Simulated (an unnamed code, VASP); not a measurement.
As5S: VASP beside the unnamed code

The input INCAR:

```
  PREC = Accurate
  ENCUT = 600
  EDIFF = 1E-6
  ISMEAR = 0
  SIGMA = 0.1
  LREAL = F
  LASPH = T
  NELM = 100
  ALGO = Normal
  ISIF = 3
  LWAVE = F
  LCHARG = F
  GGA = PE
  IBRION = 2
  NSW = 90
  EDIFFG = -0.04
```

File KPOINTS:

```
Automatic mesh
0
Gamma
  6 6 1
```

Contents of POSCAR:

```
As5S
1.0
    3.5934648200      0.0000000000      0.0000000000
   -1.7967324100      3.1120318200      0.0000000000
    0.0000000000      0.0000000000     17.0444010300
As S
5 1
Direct
    0.6666666700      0.3333333300      0.8533704300
    0.0000000000      0.0000000000      0.6760535800
    0.6666666700      0.3333333300      0.5000000000
    0.0000000000      0.0000000000      0.3239464200
    0.6666666700      0.3333333300      0.1466295700
    0.0000000000      0.0000000000      0.0000000000
```

Input for the unnamed code:

```yaml
crystal:
  lattice:
    - [3.59346482, 0.0, 0.0]
    - [-1.79673241, 3.11203182, 0.0]
    - [0.0, 0.0, 17.04440103]
  atoms:
    - { symbol: As, position: [0.66666667, 0.33333333, 0.85337043] }
    - { symbol: As, position: [0.0, 0.0, 0.67605358] }
    - { symbol: As, position: [0.66666667, 0.33333333, 0.5] }
    - { symbol: As, position: [0.0, 0.0, 0.32394642] }
    - { symbol: As, position: [0.66666667, 0.33333333, 0.14662957] }
    - { symbol: S, position: [0.0, 0.0, 0.0] }
basis:
  ecutwfc: 420
kpoints:
  mp_grid: { grid: [6, 6, 1] }
hamiltonian:
  xc: pbe
scf:
  occupations: { method: gaussian, width: 0.1 }
  lower_state_search: "off"
output:
  forces: true
  stress: true
  eigenvalues: true
relax:
  adjacent_minimum: "off"
  f_tol: 0.04
  max_steps: 70
  cell: { stress_tol: 0.4 }
```

Change from the starting cell: species swapped into the Ca5Mg type (P-6m2, No. 187).

Alike in both runs: task relaxation of cell and atoms; functional PBE; k mesh 6 × 6 × 1; occupations gaussian, width 0.1 eV; no spin polarisation.

|  | VASP | unnamed code |
| --- | --- | --- |
| version | VASP 6.6.1 | unnamed code |
| potentials or method | VASP PAW PBE potentials, release 64 (As, S), cutoff 600 eV | scalar-relativistic, plane waves, PAW |
| valence electrons in the cell | 31 | 81 |

|  | VASP | unnamed code | unnamed code less VASP |
| --- | --- | --- | --- |
| gap on the k mesh at the Fermi level, each at its own relaxed structure (eV) | none | none | - |
| relaxed volume (Å³/atom) | 20.88 | 21.41 | +0.527 |
| relaxed cell length with the largest relative difference (Å) | 3.050 | 3.105 | +0.0546 |

A gap of «none» marks a metal or a gap that the smearing closes. VASP's potentials hold 31 valence electrons a cell and the unnamed code's 81, so a difference there can come from the potentials and not from the codes.

The k mesh is coarse, so the values compare programs but aren't converged. Noted on VASP's run: the volume moved by over 15 %; too few bands were computed for a metal, which may touch its energy and stress.

Cost of the runs:

|  | VASP | unnamed code |
| --- | --- | --- |
| wall time | not given | 126 s |
| run on | 1 core | 1 thread |
| processor | Intel Xeon 6975P-C (Granite Rapids) | AMD EPYC (Zen 3) |
| launch command | `mpirun -np 1 vasp_std > vasp.out` | `dft run input.yaml --threads 1 --pin off --max-ram 2560MiB --backend cpu --events-out ev --progress --plain --runs-dir out` |

Each time is that of a single run on a host shared with other jobs, which can slow it. The unnamed code's time covers its whole relaxation, of 15 steps. The unnamed code was a development build. These times show the scale of the cost.

A closer look at the VASP input:

The output of the VASP run above holds a warning:

```
Your highest band is occupied at some k-points! Unless you are
performing a calculation for an insulator or semiconductor, without
unoccupied bands, you have included TOO FEW BANDS!! Please increase
the parameter NBANDS in file INCAR to ensure that the highest band
is unoccupied at all k-points. It is always recommended to include
a few unoccupied bands to accelerate the convergence of
molecular-dynamics runs (even for insulators or semiconductors),
since the presence of unoccupied bands improves wavefunction
prediction and helps to suppress 'band-crossings'.
```

With 19 bands the highest one wasn't always empty. A run without an empty band can't tell whether further states should be occupied, and if they should, its results are off.

The run was repeated with this line in the INCAR, and nothing else changed:

```
NBANDS = 27
```

The warning no longer appears.

|  | first run | second run |
| --- | --- | --- |
| energy per atom, σ → 0 (eV) | -4.0624 | -4.0672 |
| relaxed volume per atom (Å³) | 20.88 | 20.79 |
| relaxed length of the first cell vector (Å) | 3.050 | 3.070 |

With the change the energy per atom falls by 0.0048 eV. As far as this setting goes, the second run's values are the better ones. But the second run ends far from its input cell, whose plane waves it kept, so it should be relaxed again from there. The other settings and the input cell are as before, and weren't tested.

Both runs used VASP 6.6.1, the later one in a build with local bug fixes that don't change this comparison.
